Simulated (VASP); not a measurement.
The system is Cd4TeO3.

```xyz
8
Lattice="-2.7785 2.7245 5.0097 2.8575 -2.9075 5.1548 2.7703 2.8992 -5.1110" Properties=species:S:1:pos:R:3 pbc="T T T"
Cd    1.7218    1.6041   -1.4989
Cd    1.2618    0.8962    3.6182
Cd    1.3756   -1.2300    6.5041
Cd   -1.1518    1.1882    6.6643
Te    2.7116    2.5923    4.9898
O     2.6732    2.8922    0.0116
O    -0.0210    2.7358    2.6418
O     2.7976   -0.1063    2.5879
```

The cell was built by a generator and needn't be a form met in nature.

```yaml
Program: VASP 6.6.1
Task: relaxation of cell and atoms
Functional: PBE
Potentials_or_basis: VASP PAW PBE potentials, release 64 (Cd, Te, O)
Cutoff: 520 eV
k_mesh: 6 × 6 × 6
Occupations: gaussian, width 0.15 eV
Spin: no spin polarisation
```

At the start: pressure 3.6 GPa; volume 20.10 Å³/atom.

Problem. Where does the relaxation end?

Solution. Over 24 steps the energy falls by 88.7 meV/atom and the volume is 20.43 Å³/atom (+1.7 %); space group Cm (No. 8, to 0.05 Å).

The path:
```csv
step,energy change (eV),largest force (eV/Å),pressure (GPa),volume (Å³)
1,0.0000,1.7001,3.57,160.79
2,-0.4622,0.5152,-3.20,171.19
3,-0.4872,0.5503,-2.23,168.90
4,-0.5916,0.4067,-0.10,163.34
5,-0.5980,0.4340,0.63,161.65
6,-0.6370,0.3500,0.51,161.98
7,-0.6567,0.3188,0.38,162.38
8,-0.6572,0.3422,0.33,162.45
9,-0.6761,0.2519,-0.26,163.88
10,-0.6819,0.1866,-1.04,165.74
11,-0.6922,0.1947,-0.68,164.89
12,-0.6963,0.2009,-0.39,164.22
13,-0.6941,0.2250,0.15,162.89
14,-0.6970,0.2013,-0.22,163.79
15,-0.7013,0.1512,0.00,163.34
16,-0.7033,0.0872,0.28,162.76
17,-0.7051,0.0636,0.04,163.28
18,-0.7055,0.0685,-0.11,163.63
19,-0.7064,0.0535,-0.04,163.49
20,-0.7070,0.0507,0.06,163.30
21,-0.7078,0.0448,0.04,163.36
22,-0.7082,0.0427,0.02,163.40
23,-0.7087,0.0502,-0.02,163.49
24,-0.7092,0.0246,-0.01,163.45
```

Final structure:
```
Cd Te O
1.0
    -2.82398    2.83736    5.11645
     2.83607   -2.81802    5.11005
     2.81965    2.81449   -5.10338
Cd Te O
4 1 3
Direct
  0.14384 0.14720 0.57660
  0.55439 0.55922 0.40614
  0.44026 0.85822 0.99894
  0.85488 0.44142 0.99796
  0.99614 0.99720 0.98764
  0.49829 0.50059 0.99323
  0.75000 0.25251 0.49624
  0.24870 0.75281 0.49574
```

Time and hardware: the PBE cell relaxation behind this (8 atoms in its input) took 13 min of wall time on 8 MPI ranks of Intel Xeon Platinum 8559C (Emerald Rapids). Command: `mpirun -np 8 vasp_std > vasp.out`. The host was shared, so the time is rough.

Follow-up:

There is a warning in the output of the VASP run above:

```
You have a (more or less) 'small supercell' and for smaller cells
it is recommended to use the reciprocal-space projection scheme!
The real-space optimization is not efficient for small cells and it
is also less accurate ...
Therefore, set LREAL=.FALSE. in the INCAR file.
```

LREAL = Auto evaluates the projectors on a real-space grid. That approximation is meant to save time in large cells, and LREAL = .FALSE. avoids its error.

So the calculation was run again with this line in the INCAR, all else as before:

```
LREAL = .FALSE.
```

The warning no longer appears.

|  | first run | second run |
| --- | --- | --- |
| relaxed volume per atom (Å³) | 20.43 | 20.43 |

Here the values hardly move, which could only be known by checking.

Both runs used VASP 6.6.1, the later one in a build with local bug fixes that don't change this comparison. The second took 142 min on one core of an Intel Xeon Platinum 8375C, on a shared host.
